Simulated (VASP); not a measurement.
# GaN (Fm-3m) in VASP: G0W0 quasiparticle levels with PBE

Aim: the G0W0 quasiparticle levels of GaN with PBE.

All numbers are computed with VASP 6.6.1; they aren't measurements. Logs are shortened: lines on timing, memory, paths and dates and some standing lists are left out, and cuts for length are marked.

### 1 The cell of the first run

Symmetry: Fm-3m, No. 225, cubic system. Conventional cell: a = 4.217 Å, b = 4.217 Å, c = 4.217 Å, α = 90.00°, β = 90.00°, γ = 90.00°. Ga (site symmetry m-3m) has 6 N at 2.11 Å within 2.8 Å. N (site symmetry m-3m) has 6 Ga at 2.11 Å within 2.8 Å.

### 2 G0W0 quasiparticle levels, PBE

Input file POSCAR:

```
GaN
1.0
    0.0000000000      2.1085152362      2.1085152362
    2.1085152362      0.0000000000      2.1085152362
    2.1085152362      2.1085152362      0.0000000000
Ga N
1 1
Direct
    0.0000000000      0.0000000000      0.0000000000
    0.5000000000      0.5000000000      0.5000000000
```

Input file INCAR.step1:

```
SYSTEM = GaN
ALGO = Normal ; EDIFF = 1E-8
ENCUT = 500 ; GGA = PE
ISMEAR = 0 ; LASPH = .True.
LCHARG = .False. ; LREAL = .False.
LWAVE = .True. ; NELM = 100
PREC = Accurate ; SIGMA = 0.01
```

Input file INCAR.step2:

```
SYSTEM = GaN
ALGO = Exact ; EDIFF = 1E-8
ENCUT = 500 ; GGA = PE
ISMEAR = 0 ; ISTART = 1
LASPH = .True. ; LCHARG = .False.
LOPTICS = .True. ; LREAL = .False.
LWAVE = .True. ; NBANDS = 87
NELM = 1 ; PREC = Accurate
SIGMA = 0.01
```

Input file INCAR.step3:

```
SYSTEM = GaN
ALGO = EVGW0 ; EDIFF = 1E-8
ENCUT = 500 ; ENCUTGW = 150.0
GGA = PE ; ISMEAR = 0
ISTART = 1 ; LASPH = .True.
LCHARG = .False. ; LREAL = .False.
LWAVE = .False. ; NBANDS = 87
NBANDSGW = 17 ; NELMGW = 1
NOMEGA = 96 ; OMEGAMAX = 30
PREC = Accurate ; PRECFOCK = Fast
SIGMA = 0.01
```

Input file KPOINTS:

```
k-points
0
Gamma
  6 6 6
  0 0 0
```

Potentials or basis: VASP PAW PBE potentials, release 64 (Ga_d_GW, N_GW).

Started as:

```sh
$ cat potpaw_PBE.64/Ga_d_GW/POTCAR potpaw_PBE.64/N_GW/POTCAR > POTCAR
$ cp INCAR.step1 INCAR
$ mpirun -np 1 vasp_std > vasp.out
$ cp INCAR.step2 INCAR
$ mpirun -np 1 vasp_std > vasp.out
$ cp INCAR.step3 INCAR
$ mpirun -np 1 vasp_std > vasp.out
```

OUTCAR:

```text
SYSTEM = GaN
   EDIFF = 1E-8
   ENCUT = 500
   ENCUTGW = 150.0
   GGA = PE
   ISMEAR = 0
   ISTART = 1
   LASPH = .True.
   LREAL = .False.
   NELMGW = 1
   PREC = Accurate
   PRECFOCK = Fast

 ion  position               nearest neighbor table
   1  0.000  0.000  0.000-   2 2.11   2 2.11   2 2.11   2 2.11   2 2.11   2 2.11
   2  0.500  0.500  0.500-   1 2.11   1 2.11   1 2.11   1 2.11   1 2.11   1 2.11

  LATTYP: Found a face centered cubic cell.
 ALAT       =     4.2170304724

  Lattice vectors:

 A1 = (   0.0000000000,   2.1085152362,   2.1085152362)
 A2 = (   2.1085152362,   0.0000000000,   2.1085152362)
 A3 = (   2.1085152362,   2.1085152362,   0.0000000000)

Analysis of symmetry for initial positions (statically):
=====================================================================
 Subroutine PRICEL returns:
 Original cell was already a primitive cell.

 Routine SETGRP: Setting up the symmetry group for a
 face centered cubic supercell.

 Subroutine GETGRP returns: Found 48 space group operations
 (whereof 48 operations were pure point group operations)
 out of a pool of 48 trial point group operations.

The static configuration has the point symmetry O_h .

Analysis of symmetry for dynamics (positions and initial velocities):
=====================================================================
 Subroutine PRICEL returns:
 Original cell was already a primitive cell.

 Routine SETGRP: Setting up the symmetry group for a
 face centered cubic supercell.

 Subroutine GETGRP returns: Found 48 space group operations
 (whereof 48 operations were pure point group operations)
 out of a pool of 48 trial point group operations.

The dynamic configuration has the point symmetry O_h .

 Subroutine INISYM returns: Found 48 space group operations
 (whereof 48 operations are pure point group operations),
 and found     1 'primitive' translations

----------------------------------------------------------------------------------------

                                     Primitive cell

  volume of cell :      18.7482

  direct lattice vectors                    reciprocal lattice vectors
     0.000000000  2.108515236  2.108515236    -0.237133691  0.237133691  0.237133691
     2.108515236  0.000000000  2.108515236     0.237133691 -0.237133691  0.237133691
     2.108515236  2.108515236  0.000000000     0.237133691  0.237133691 -0.237133691

  length of vectors
     2.981890844  2.981890844  2.981890844     0.410727601  0.410727601  0.410727601

  position of ions in fractional coordinates (direct lattice)
     0.000000000  0.000000000  0.000000000
     0.500000000  0.500000000  0.500000000

  ion indices of the primitive-cell ions
   primitive index   ion index
                 1           1
                 2           2

----------------------------------------------------------------------------------------

 KPOINTS: k-points

Automatic generation of k-mesh.
 Grid dimensions read from file:
 generate k-points for:    6    6    6

 Generating k-lattice:

  Cartesian coordinates                     Fractional coordinates (reciprocal lattice)
    -0.039522282  0.039522282  0.039522282     0.166666667  0.000000000  0.000000000
     0.039522282 -0.039522282  0.039522282     0.000000000  0.166666667  0.000000000
     0.039522282  0.039522282 -0.039522282     0.000000000  0.000000000  0.166666667

  Length of vectors
     0.068454600  0.068454600  0.068454600

  Shift w.r.t. Gamma in fractional coordinates (k-lattice)
     0.000000000  0.000000000  0.000000000

 Subroutine IBZKPT returns following result:
 ===========================================

 Found     16 irreducible k-points:

 Following reciprocal coordinates:
            Coordinates               Weight
  0.000000  0.000000  0.000000      1.000000
  0.166667  0.000000  0.000000      8.000000
  0.333333  0.000000  0.000000      8.000000
  0.500000  0.000000  0.000000      4.000000
  0.166667  0.166667  0.000000      6.000000
  0.333333  0.166667  0.000000     24.000000
[... 8 lines left out ...]
 -0.333333  0.333333  0.166667     24.000000
 -0.333333  0.500000  0.166667     12.000000
   k-points           NKPTS =     16   k-points in BZ     NKDIM =    216   number of bands    NBANDS=     87
   number of dos      NEDOS =    301   number of ions     NIONS =      2
   total plane-waves  NPLWV =  13824
   dimension x,y,z NGX =    24 NGY =   24 NGZ =   24
   dimension x,y,z NGXF=    48 NGYF=   48 NGZF=   48
   ions per type =               1   1
   NGX,Y,Z   is equivalent  to a cutoff of  13.38, 13.38, 13.38 a.u.
   NGXF,Y,Z  is equivalent  to a cutoff of  26.76, 26.76, 26.76 a.u.
 SYSTEM =  GaN
   PREC   = accura    normal or accurate (medium, high low for compatibility)
   ISTART =      1    job   : 0-new  1-cont  2-samecut
   ICHARG =      0    charge: 1-file 2-atom 10-const
   ISPIN  =      1    spin polarized calculation?
   LNONCOLLINEAR =      F non collinear calculations
   LSORBIT =      F    spin-orbit coupling
   LASPH  =      T    aspherical Exc in radial PAW
   ENCUT  =  500.0 eV  36.75 Ry    6.06 a.u.   5.44  5.44  5.44*2*pi/ulx,y,z
   NELM   =     60;   NELMIN=  2; NELMDL=  0     # of ELM steps
   EDIFF  = 0.1E-07   stopping-criterion for ELM
   LREAL  =      F    real-space projection
   EDIFFG = 0.1E-06   stopping-criterion for IOM
   NSW    =      0    number of steps for IOM
   IBRION =     -1    ionic relax: 0-MD 1-quasi-New 2-CG
   NFREE  =      0    steps in history (QN), initial steepest desc. (CG)
   ISIF   =      0    stress and relaxation
   ISYM   =      3    0-nonsym 1-usesym 2-fastsym
   POTIM  = 0.5000    time-step for ionic-motion
   TEBEG  =    0.0;   TEEND  =   0.0 temperature during run
   PSTRESS=    0.0 pullay stress
   NELECT =      18.0000    total number of electrons
   NUPDOWN=      -1.0000    fix difference up-down
   EMIN   =  10.00;   EMAX   =-10.00  energy-range for DOS
   EFERMI =   0.00;   METHOD = LEGACY
   ISMEAR =     0;   SIGMA  =   0.01  broadening in eV -4-tet -1-fermi 0-gaus
   EFERMI_NEDOS =   21; number of points for ismear=-14 and -15
   IALGO  =     38    algorithm
   IMIX   =      4    mixing-type and parameters
     AMIX     =   0.40;   BMIX     =  1.00
     AMIX_MAG =   1.60;   BMIX_MAG =  1.00
  volume/ion in A,a.u.               =       9.37        63.26
  Fermi-wavevector in a.u.,A,eV,Ry     =   1.615024  3.051952 35.488101  2.608302
  Thomas-Fermi vector in A             =   2.709838
   LORBIT       =      0    0 simple, 1 ext, 2 COOP (PROOUT), +10 PAW based schemes
   GGA     = PE    functional components
   LHFCALC =     T    Hartree Fock is set to
   PRECFOCK=fast      Normal, Fast or Accurate (Low or Medium for compatibility)
   ENCUT4O =  -1.0   cutoff for four orbital integrals eV
   NKREDX  =     1    reduce k-point grid by
   NKREDY  =     1    reduce k-point grid by
   NKREDZ  =     1    reduce k-point grid by
   AEXX    =    1.0000 exact exchange contribution
   HFSCREEN=    0.0000 screening length (either q_TF or 0.3 A-1)
   HFSCREENC=   0.0000 screening length for correlation (either q_TF or 0.3 A-1)
   ENCUTFOCK=  -1.0 apply spherical cutoff to Coloumb kernel
   IVDW    =     0    specifies the selected vdW correction
   LEPSILON=     F    determine dielectric tensor
   LRPA    =     F    only Hartree local field effects (RPA)
   LRPAFORCE           =     F    calculate RPA forces
   ENCUTGW             = 150.0    cutoff for response function in eV
   ENCUTGWSOFT         = 120.0    soft cutoff for Coulomb kernel in GW response function in eV
   ENCUTLF             =  -1.0    cutoff for local field effects
   NELMGW              =     1    number of iterations in solving QP/BSE equation
   NELMHF              =     1    number of iterations in the inner HF iteration
   NKREDLFX            =     1    NKREDLFY  =   1   NKREDLFZ  =   1
 non-spin polarized calculation
 Gauss-broadening in eV      SIGMA  =   0.01
  energy-cutoff  :      500.00
  volume of cell :       18.75
 maximum number of plane-waves:       531
 NGX is ok and might be reduce to    24
  NGX = 14; NGY = 14; NGZ = 14
   NGX = 11   NGY = 11   NGZ = 11
 maximum number of plane-waves:        82
 NGX is ok and might be reduce to    14

 QP shifts <psi_nk| G(iteration)W_0 |psi_nk>: iteration 1
 for sc-GW calculations column KS-energies equals QP-energies in previous step
 and V_xc(KS)=  KS-energies - (<T + V_ion + V_H > + <T+V_H+V_ion>^1  + <V_x>^1)

 k-point   1 :       0.0000    0.0000    0.0000
  band No.  KS-energies  QP-energies   sigma(KS)   V_xc(KS)     V^pw_x(r,r')   Z            occupation Imag(sigma)

      1      -9.5991     -10.4720     -15.8230     -14.5440     -24.4163       0.6825       2.0000       1.3498
      2      -6.3010      -9.1230     -25.5073     -21.6471     -34.9896       0.7311       2.0000       0.1651
      3      -6.3010      -9.1230     -25.5073     -21.6471     -34.9896       0.7311       2.0000       0.1651
      4      -6.3010      -9.1230     -25.5073     -21.6471     -34.9896       0.7311       2.0000       0.1651
      5      -6.2045      -9.0742     -25.7738     -21.8491     -35.4640       0.7312       2.0000       0.2090
      6      -6.2045      -9.0742     -25.7738     -21.8491     -35.4640       0.7312       2.0000       0.2090
[... 9 lines left out ...]
     16      23.6770      24.3241     -11.8991     -12.7475      -4.5181       0.7627       0.0000      -0.5588
     17      23.8723      24.0254      -9.0863      -9.2806      -2.5749       0.7877       0.0000      -0.3120

 k-point   2 :       0.1667    0.0000    0.0000
  band No.  KS-energies  QP-energies   sigma(KS)   V_xc(KS)     V^pw_x(r,r')   Z            occupation Imag(sigma)

      1      -9.0633      -9.9204     -15.9628     -14.7059     -24.4490       0.6819       2.0000       1.2865
      2      -6.3202      -9.1312     -25.4300     -21.5849     -34.8998       0.7311       2.0000       0.1708
      3      -6.2980      -9.1263     -25.5450     -21.6751     -35.1041       0.7308       2.0000       0.1873
      4      -6.2980      -9.1263     -25.5450     -21.6751     -35.1041       0.7308       2.0000       0.1873
      5      -6.2136      -9.0664     -25.6999     -21.8008     -35.3178       0.7316       2.0000       0.1941
      6      -6.2136      -9.0664     -25.6999     -21.8008     -35.3178       0.7316       2.0000       0.1941
[... 9 lines left out ...]
     16      24.2832      24.7665     -11.7660     -12.3750      -5.6396       0.7937       0.0000      -0.3726
     17      29.4140      29.7712     -10.5041     -10.9503      -3.5842       0.8005       0.0000      -0.7149

 k-point   3 :       0.3333    0.0000    0.0000
  band No.  KS-energies  QP-energies   sigma(KS)   V_xc(KS)     V^pw_x(r,r')   Z            occupation Imag(sigma)
[... 253 lines left out ...]
      1      -7.5730      -9.5062     -21.9060     -19.1482     -31.2048       0.7010       2.0000       0.5933
      2      -6.3695      -9.1514     -25.2570     -21.4475     -34.7658       0.7303       2.0000       0.2075
      3      -6.2791      -9.0932     -25.4971     -21.6456     -35.1000       0.7306       2.0000       0.2127
      4      -6.2714      -9.0716     -25.3885     -21.5609     -34.8438       0.7316       2.0000       0.1782
      5      -6.0506      -8.9080     -25.8335     -21.9396     -35.3718       0.7338       2.0000       0.1655
      6      -4.1452      -5.8102     -21.6916     -19.4267     -30.1199       0.7351       2.0000       0.5851
[... 9 lines left out ...]
     16      33.6579      34.2937     -11.0490     -11.8329      -3.7150       0.8110       0.0000      -1.1336
     17      35.3067      36.1522     -11.8442     -12.8640      -4.6307       0.8291       0.0000      -1.2200

 k-point  16 :      -0.3333    0.5000    0.1667
  band No.  KS-energies  QP-energies   sigma(KS)   V_xc(KS)     V^pw_x(r,r')   Z            occupation Imag(sigma)

      1      -7.8105      -9.7377     -21.8995     -19.1321     -31.2659       0.6964       2.0000       0.5905
      2      -6.3983      -9.1880     -25.2535     -21.4323     -34.6899       0.7300       2.0000       0.1753
      3      -6.2217      -9.0602     -25.6682     -21.7824     -35.3657       0.7305       2.0000       0.2260
      4      -6.1689      -8.9893     -25.5714     -21.7169     -35.0582       0.7317       2.0000       0.1738
      5      -6.0147      -8.8755     -25.8783     -21.9817     -35.4201       0.7342       2.0000       0.1639
      6      -3.4235      -5.0635     -22.1613     -19.9360     -30.5425       0.7370       2.0000       0.5448
[... 9 lines left out ...]
     16      35.0623      36.0469     -13.2825     -14.4644      -5.9437       0.8331       0.0000      -1.4838
     17      36.9951      37.9786     -13.2706     -14.4664      -5.0693       0.8225       0.0000      -1.8265
```

Run time: 11 min. Hardware: 1 thread of Intel Xeon 8259CL, shared host; peak memory 0.4 GiB.

Results:

```
Quasiparticle gap                                   : 1.52 eV
Least direct quasiparticle gap                      : 3.85 eV
Band gap of the starting levels on the mesh         : 0.62 eV
Least direct gap of the starting levels on the mesh : 2.83 eV
```

Caveat: the k points lie up to 0.43 Å⁻¹ apart; screening cutoff and mesh are small and nothing is extrapolated, so the quasiparticle values aren't converged; the structure was generated, so it needn't be the stable form of GaN.

A second look at the settings:

There is a warning in the output of the VASP run above:

```
Automatic setting of frequency mesh for GW failed. Frequency mesh
properly not suitable for determining QP energies. Consider
increasing number of kpoints.
```

The frequency grid, with NOMEGA = 96 and OMEGAMAX = 30, is too coarse for a Kohn–Sham gap of 0.62 eV. The warning speaks of k-points, but it appears when OMEGAMAX/NOMEGA is more than about half the Kohn–Sham gap, and a denser frequency grid ends it on the same k mesh.

So the calculation was run again with this line in the INCAR, and nothing else changed:

```
NOMEGA = 192
```

The warning no longer appears. A third run, with NOMEGA = 288, tests whether that is enough.

|  | first run | second run | third run |
| --- | --- | --- | --- |
| quasiparticle gap (eV) | 1.52 | 1.51 | 1.51 |
| least direct quasiparticle gap (eV) | 3.85 | 3.84 | 3.84 |

Here the coarse grid did little harm: the three values of the gap lie within 0.01 eV, and those of the direct gap within 0.01 eV. That could only be known by checking. The k mesh, the bands and the response cutoff are unchanged, so this says nothing about their convergence.

All runs used VASP 6.6.1, the later ones in a build with local bug fixes that don't change this comparison. The second took 7.2 min on one core of an Intel Xeon Platinum 8375C, on a shared host.
